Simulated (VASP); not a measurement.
# BN: the relaxed cell at several levels

Which functional gives the lattice of BN as experiment finds it, and is a dearer one worth its cost? The levels: PBE, LDA, r2SCAN and PBE + D3(BJ). LASPH is on for some levels and off for others; the table marks which. The start is a cell from a database of measured crystal structures.

Main program and level: VASP 6.6.1; PBE; plane waves and PAW (B, N), in the first sound run; inputs show where later runs differ.

**Measured values to reproduce.**

“Anisotropic thermo-mechanical response of layered hexagonal boron nitride and black phosphorus: application as a simultaneous pressure and temperature sensor” (2023, arxiv:2307.07533) reports for BN, hexagonal layered, AA' stacking, by synchrotron powder XRD, Le Bail (commercial high-purity powder, 300 K): lattice constant a (a at 300 K) 2.5069 ± 0.0002 Å [300 K value from polynomial fit to temperature-dependent data]; lattice constant c (c at 300 K) 6.6706 ± 0.0007 Å [300 K value from linear fit to temperature-dependent data].

Report form: the programs' logs are mostly left out.

The database entry behind the starting cell differs from later determinations by our own check (about 0.3 % short, minor phase), so it need not match the best structure at ambient conditions.

### Step 1. Starting point

Before any relaxation, the start is as follows. Symmetry: P6_3/mmc, No. 194, hexagonal system. Conventional cell: a = 2.498 Å, b = 2.498 Å, c = 6.636 Å, α = 90.00°, β = 90.00°, γ = 120.00°. Nearest to B lie 3 N at 1.44 Å. Nearest to N lie 3 B at 1.44 Å. Farther neighbours and most contacts between anions are not listed.

### Step 2. Relaxation with PBE

Properties are meant for the cell that this level of theory prefers, so cell and atoms are relaxed first (ISIF = 3) until forces and stress are small; EDIFFG sets the threshold. PBE, the usual starting point, adds the gradient of the density.

The input, INCAR:

```
SYSTEM = BN
PREC = Accurate
ENCUT = 560
EDIFF = 1E-06
NELM = 100
ISMEAR = -1
SIGMA = 0.05
LREAL = .FALSE.
ALGO = Normal
GGA = PE
NBANDS = 14
LORBIT = 11
LWAVE = .FALSE.
LCHARG = .FALSE.
KPAR = 2
IBRION = 2
NSW = 60
ISIF = 3
EDIFFG = -0.01
```

The input, POSCAR:

```
BN
1.0
    2.4982400000      0.0000000000      0.0000000000
   -1.2491200000      2.1635393048      0.0000000000
    0.0000000000      0.0000000000      6.6357000000
B N
2 2
Direct
    0.3333333333      0.6666666667      0.2500000000
    0.6666666667      0.3333333333      0.7500000000
    0.3333333333      0.6666666667      0.7500000000
    0.6666666667      0.3333333333      0.2500000000
```

The input, KPOINTS:

```
Automatic mesh
0
Gamma
10 10 4
0 0 0
```

The projector-augmented-wave data sets are B and N (PBE family, release 64).

Started as:

```sh
> mpirun -np 2 vasp_std
```

It took 27 s on 2 MPI ranks of Intel Xeon 6975P-C (Granite Rapids), shared host; peak memory 0.3 GiB; 52 s of CPU time.

The gap is read on the k-mesh alone, so it is an upper bound where the band edges lie off the mesh. The bonds form layers, held to each other by dispersion, which PBE lacks, so the spacing between them is unreliable. After so large a change of volume the plane waves of the start cell no longer fit, so the final stress carries a basis-set error. The run keeps the 24 symmetry operations of its start, so it cannot find a distortion of lower symmetry.

The steps of the relaxation:

```tsv
step	energy less that of the first step (eV)	largest force (eV/Å)	pressure (GPa)	volume (Å³)
1	0.0000	0.0000	5.16	35.87
2	0.0164	0.0000	-6.60	37.39
3	-0.0099	0.0000	0.46	36.44
4	-0.0141	0.0000	0.41	36.69
5	-0.0247	0.0000	0.33	37.46
6	-0.0386	0.0000	0.21	39.01
7	-0.0412	0.0000	-0.09	42.09
8	-0.0443	0.0000	0.08	40.66
```

```tsv
cell as run	before	after	change
a (Å)	2.498	2.512	+0.6 %
b (Å)	2.498	2.512	+0.6 %
c (Å)	6.636	7.437	+12.1 %
volume (Å³/atom)	8.97	10.16	+13.4 %
```

The relaxed structure:

```xyz
4
Lattice="2.5125 0.0000 0.0000 -1.2562 2.1759 0.0000 0.0000 0.0000 7.4370" Properties=species:S:1:pos:R:3 pbc="T T T"
B     0.0000    1.4506    1.8593
B     1.2562    0.7253    5.5778
N     0.0000    1.4506    5.5778
N     1.2562    0.7253    1.8593
```

Numbers from this step:

```
electrons                       : 16
bands                           : 14
irreducible k-points            : 42
symmetry operations             : 24
free energy (TOTEN)             : -35.19 eV
Fermi energy                    : 2.398 eV
pressure                        : 0.07762 GPa
metallic                        : no
valence top at k                : 0.3, 0.3, 0
conduction bottom at k          : 0.5, 0, 0
least direct gap at k           : 0.3, 0.3, 0
SCF cycles over all ionic steps : 68
gap on the k-mesh               : 4.468 eV
least direct gap on the k-mesh  : 4.818 eV
```

It ends with forces that vanish by symmetry and a pressure of 0.08 GPa. The volume lies +13.4 % from that of the database's start. That is far more than a functional's usual error. The conventional cell has a = 2.512 and c = 7.437 Å.

### Step 3. Relaxation with LDA

This step: LDA; plane waves and PAW (B, N) (VASP 6.6.1).

LDA, the lowest rung, knows the local density alone.

Changes to INCAR since step 2:

```diff
@@ -9,3 +9,3 @@
 ALGO = Normal
-GGA = PE
+GGA = CA
 NBANDS = 14
```

POSCAR is that of step 2.

KPOINTS is that of step 2.

Started as:

```sh
> mpirun -np 2 vasp_std
```

Wall time 22 s (2 MPI ranks); peak memory 0.27 GiB.

The bonds form layers, held to each other by dispersion, which LDA lacks; its overbinding stands in for it by accident. The PAW data sets were made with PBE, though LDA sets exist; this is a small mismatch.

The steps of the relaxation:

```tsv
step	energy less that of the first step (eV)	largest force (eV/Å)	pressure (GPa)	volume (Å³)
1	0.0000	0.0000	-2.21	35.87
2	0.0046	0.0000	3.69	35.23
3	-0.0019	0.0000	-0.21	35.64
4	-0.0019	0.0000	-0.17	35.64
5	-0.0022	0.0000	-0.14	35.57
6	-0.0031	0.0000	-0.12	35.36
7	-0.0044	0.0000	-0.05	34.95
8	-0.0045	0.0000	0.14	34.13
9	-0.0049	0.0000	0.03	34.53
```

```tsv
conventional cell, symmetrised	before	after	change
a (Å)	2.498	2.492	-0.3 %
b (Å)	2.498	2.492	-0.3 %
c (Å)	6.636	6.423	-3.2 %
volume (Å³/atom)	8.97	8.63	-3.7 %
```

The relaxed structure:

```
B N
1.0
     2.49160    0.00000    0.00000
    -1.24580    2.15779    0.00000
     0.00000    0.00000    6.42296
B N
2 2
Direct
  0.33333 0.66667 0.25000
  0.66667 0.33333 0.75000
  0.33333 0.66667 0.75000
  0.66667 0.33333 0.25000
```

Numbers from this step:

```yaml
free_energy_toten: -38.35 eV
fermi_energy: 3.499 eV
pressure: 0.02854 GPa
least_direct_gap_at_k: 0.5, 0, 0
scf_cycles_over_all_ionic_steps: 60
gap_on_the_k_mesh: 3.993 eV
least_direct_gap_on_the_k_mesh: 4.425 eV
```

It ends at 8.633 Å³/atom, -3.7 % from the start, with 0.03 GPa left. The conventional cell has a = 2.492 and c = 6.423 Å.

### Step 4. Relaxation with r2SCAN

This step: r2SCAN; plane waves and PAW (B, N) (VASP 6.6.1).

r2SCAN adds the kinetic-energy density, costs more than a GGA and is run with LASPH.

Changes to INCAR since step 3:

```diff
@@ -9,3 +9,4 @@
 ALGO = Normal
-GGA = CA
+METAGGA = R2SCAN
+LASPH = .TRUE.
 NBANDS = 14
```

POSCAR is that of step 3.

KPOINTS is that of step 3.

Started as:

```sh
> mpirun -np 2 vasp_std
```

Elapsed: 89 s, on 2 MPI ranks; peak memory 0.31 GiB.

The bonds form layers, held to each other by dispersion, which r2SCAN holds only at short range, so the spacing between them may come out too wide. The PAW data sets were made with PBE, which is usual practice but a small mismatch for other functionals.

The steps of the relaxation:

```tsv
step	energy less that of the first step (eV)	largest force (eV/Å)	pressure (GPa)	volume (Å³)
1	0.0000	0.0000	1.61	35.87
2	0.0020	0.0000	-2.36	36.34
3	-0.0009	0.0000	0.17	36.03
4	-0.0013	0.0000	0.15	36.11
5	-0.0022	0.0000	0.12	36.33
6	-0.0032	0.0000	0.09	36.77
```

```tsv
conventional cell, symmetrised	before	after	change
a (Å)	2.498	2.502	+0.2 %
b (Å)	2.498	2.502	+0.2 %
c (Å)	6.636	6.780	+2.2 %
volume (Å³/atom)	8.97	9.19	+2.5 %
```

Final coordinates:

```xyz
4
Lattice="2.5025 0.0000 0.0000 -1.2512 2.1672 0.0000 0.0000 0.0000 6.7795" Properties=species:S:1:pos:R:3 pbc="T T T"
B     0.0000    1.4448    1.6949
B     1.2512    0.7224    5.0846
N     0.0000    1.4448    5.0846
N     1.2512    0.7224    1.6949
```

It ends at 9.192 Å³/atom, +2.5 % from the start, with 0.09 GPa left. The conventional cell has a = 2.502 and c = 6.780 Å.

### Step 5. Relaxation with PBE + D3(BJ)

This step: PBE with D3(BJ); plane waves and PAW (B, N) (VASP 6.6.1).

A dispersion term adds the long-range attraction that semilocal functionals lack. D3 with Becke-Johnson damping keeps a finite attraction at short range.

Changes to INCAR since step 4:

```diff
@@ -9,4 +9,4 @@
 ALGO = Normal
-METAGGA = R2SCAN
-LASPH = .TRUE.
+GGA = PE
+IVDW = 12
 NBANDS = 14
```

POSCAR is that of step 4.

KPOINTS is that of step 4.

Started as:

```sh
> mpirun -np 2 vasp_std
```

Run time: 18 s. Hardware: 2 MPI ranks; peak memory 0.32 GiB; 35 s of CPU time.

Step by step:

```tsv
step	energy less that of the first step (eV)	largest force (eV/Å)	pressure (GPa)	volume (Å³)
1	0.0000	0.0000	2.44	35.87
2	0.0078	0.0000	-4.74	36.58
3	-0.0029	0.0000	-0.08	36.11
4	-0.0029	0.0000	-0.06	36.10
5	-0.0029	0.0000	-0.06	36.08
6	-0.0030	0.0000	-0.02	36.03
```

```tsv
conventional cell, symmetrised	before	after	change
a (Å)	2.498	2.507	+0.3 %
b (Å)	2.498	2.507	+0.3 %
c (Å)	6.636	6.620	-0.2 %
volume (Å³/atom)	8.97	9.01	+0.4 %
```

Final coordinates:

```
B N
1.0
     2.50678    0.00000    0.00000
    -1.25339    2.17094    0.00000
     0.00000    0.00000    6.62016
B N
2 2
Cartesian
  0.0000 1.4473 1.6550
  1.2534 0.7236 4.9651
  0.0000 1.4473 4.9651
  1.2534 0.7236 1.6550
```

It ends at 9.007 Å³/atom, +0.4 % from the start, with -0.02 GPa left. The conventional cell has a = 2.507 and c = 6.620 Å. Against plain PBE, the dispersion term moves a by -0.2 % and c by -11.0 %.

### Step 6. The cells as a table

This step: relaxed cells at several levels; plane waves and PAW (VASP 6.6.1).

This step runs nothing: it gathers the runs above.

Lengths are those of the conventional cell; cost is the wall time of each run, as given at its step, times its ranks, without the set-up around it; LASPH differs between rows, which moves results and costs too. Results by level, by row:

```tsv
level	volume (Å³/atom)	change from the start (%)	a (Å)	c (Å)	cost (core minutes)	LASPH
PBE	10.16	13.4	2.512	7.437	0.9	off
LDA	8.63	-3.7	2.492	6.423	0.733	off
r2SCAN	9.19	2.5	2.502	6.78	2.97	on
PBE + D3(BJ)	9.01	0.4	2.507	6.62	0.607	off
```

### Step 7. What came out

```yaml
volume_pbe: 10.16 Å³/atom
volume_lda: 8.633 Å³/atom
volume_r2scan: 9.192 Å³/atom
volume_pbe_d3_bj: 9.007 Å³/atom
```

In words: For BN the levels give volumes between 8.633 Å³/atom (LDA) and 10.16 Å³/atom (PBE), a spread of 17.7 %, while the cost of the finished runs spans a factor of 4.9. Within 1 % of experiment on every length: PBE + D3(BJ). The nearest, PBE + D3(BJ), is among the cheap ones. Thermal and zero-point expansion, often some tenths of a per cent in length, bear on this order: with the measured lengths lowered by an assumed 0.4 % the nearest is still PBE + D3(BJ). The costs hold the number of ionic steps as well as the price of the functional. Adding D3(BJ) to PBE changes the volume by -11.4 % (a by -0.2 % and c by -11.0 %). The bonds form layers, and the correction acts mostly on one axis: the spacing that dispersion holds. Within 0.02 Å all end in space group P6_3/mmc; the runs can't lower the symmetry of the start. LASPH is on for some levels and off for others, so differences between them are not the functional's alone. Each is a single relaxation on the plane waves of the start cell, so larger changes of volume carry a basis-set error that was not tested here.

Calculation against experiment:

```
              quantity  measured              PBE             LDA          r2SCAN    PBE + D3(BJ)
lattice constant a (Å)    2.5069   2.512 (+0.2 %)  2.492 (-0.6 %)  2.502 (-0.2 %)  2.507 (-0.0 %)
lattice constant c (Å)    6.6706  7.437 (+11.5 %)  6.423 (-3.7 %)  6.780 (+1.6 %)  6.620 (-0.8 %)
```

Measured values from arxiv:2307.07533 (2023).

Verdict: For the lattice constant a, of the levels listed nearest comes PBE + D3(BJ) (-0.0 %, good agreement) and farthest LDA (-0.6 %, good agreement). For the lattice constant c, of the levels listed nearest comes PBE + D3(BJ) (-0.8 %, good agreement) and farthest PBE (+11.5 %, a clear miss). The grades are ours: good and fair within 0.7 and 1.5 % for the lattice constant a and 0.8 and 2 % for the lattice constant c. Zero-point motion and thermal expansion (measured at up to 300 K) are not in the computed lattice constants.

### A fault in the set-up: a relaxation that stopped too early

The cell relaxation of BN at r2SCAN has EDIFFG = -0.01. For the cell, VASP tests the stress times the volume of an atom against that number, which here lets about 0.17 GPa pass. The run ended with 0.170 GPa left in one direction. In a stiff crystal that is harmless, but the layers here are so weakly bound that it can leave their spacing well off.

Below, "first run" is the cell relaxation of BN at r2SCAN. The reruns start where that run ended, with tighter thresholds, first at the same cutoff and then with the cutoff raised. Each is started again from its own end until its cell changes by under 0.1 %. Changes from the first run's INCAR to the rerun's:

```diff
-ENCUT = 560
+ENCUT = 1290
-EDIFF = 1E-06
+EDIFF = 1E-09
-KPAR = 2
+KPAR = 4
-NSW = 60
+NSW = 80
-EDIFFG = -0.01
+EDIFFG = -5E-04
+NELMIN = 8
```

KPAR sets how the ranks divide the work, and VASP may round the number of bands up to suit it. Started by `mpirun -np 4 vasp_std`, the last run ends with:

```text
DAV:  16    -0.385995073711E+02    0.36312E-08   -0.89191E-10  1094   0.340E-04    0.730E-05
DAV:  17    -0.385995073669E+02    0.41207E-08   -0.27882E-10   816   0.176E-04    0.105E-05
DAV:  18    -0.385995073668E+02    0.18031E-09   -0.37233E-11   780   0.709E-05
   1 F= -.38599507E+02 E0= -.38599507E+02  d E =-.385995E+02
 curvature:   0.00 expect dE= 0.000E+00 dE for cont linesearch  0.000E+00
 trial: gam= 0.00000 g(F)=  0.885E-48 g(S)=  0.125E-07 ort = 0.000E+00 (trialstep = 0.100E+01)
 search vector abs. value=  0.126E-07
 reached required accuracy - stopping structural energy minimisation
```

The runs side by side (lattice constants are those of the conventional cell):

| run | EDIFF (eV) | EDIFFG | ENCUT (eV) | largest stress left (GPa) | volume (Å³/atom) | lattice constant a (Å) | lattice constant c (Å) | wall time |
| --- | --- | --- | --- | --- | --- | --- | --- | --- |
| first run | 1e-06 | -0.01 | 560 | 0.170 | 9.192 | 2.502 | 6.780 | 89 s on 2 ranks |
| the same again | 1e-06 | -0.01 | 560 | 0.170 | 9.192 | 2.502 | 6.780 | 63 s on 2 ranks |
| test | 1e-09 | -0.0005 | 560 | 0.007 | 9.276 | 2.503 | 6.841 | 7.5 min on 2 ranks, 2 runs |
| test | 1e-09 | -0.0005 | 780 | 0.007 | 9.293 | 2.503 | 6.852 | 5.2 min on 4 ranks, 2 runs |
| test | 1e-09 | -0.0005 | 1010 | 0.001 | 9.328 | 2.503 | 6.878 | 6.6 min on 4 ranks, 2 runs |
| rerun | 1e-09 | -0.0005 | 1290 | 0.003 | 9.334 | 2.503 | 6.882 | 9.4 min on 4 ranks, 2 runs |

The last two rows agree within 0.005 Å and 0.006 Å³/atom, so the tabulated values have converged to about that. The first run was on 2 MPI ranks of Intel Xeon 6975P-C (Granite Rapids), shared host. The later ones used another build of VASP 6.6.1, on AMD EPYC (Zen 3 and Zen 4) in virtual machines on shared hosts, so their times compare only roughly.

The volume goes from 9.192 to 9.334 Å³/atom (+1.5 %) and the lattice constant c goes from 6.780 to 6.882 Å (+1.5 %). The tighter thresholds and fresh starts alone take the lattice constant c to 6.841 Å, and the higher cutoff from there to 6.882 Å. These values replace that run's, also where it is compared with anything else. Any other relaxation in this study with the same settings may be off in the same way. Other numbers and conclusions above that rest on the first settings weren't redone in this section, and may shift too.

[Lines on the potential files, build, host, timing and source positions are cut from VASP's logs without a mark.]

[Logs are printed without paths, hosts, clocks, repeated set-up lines and the standing remarks that a program may print on its own settings, such as how far it seeks lower states.]

[Hosts, paths, dates, database ids (printed as entryN), source tags and the programs' standing remarks are cut or masked in the printed files.]

[In band tables of VASP the shares of atoms and orbitals are scaled to a sum of 1 inside the atoms' spheres.]
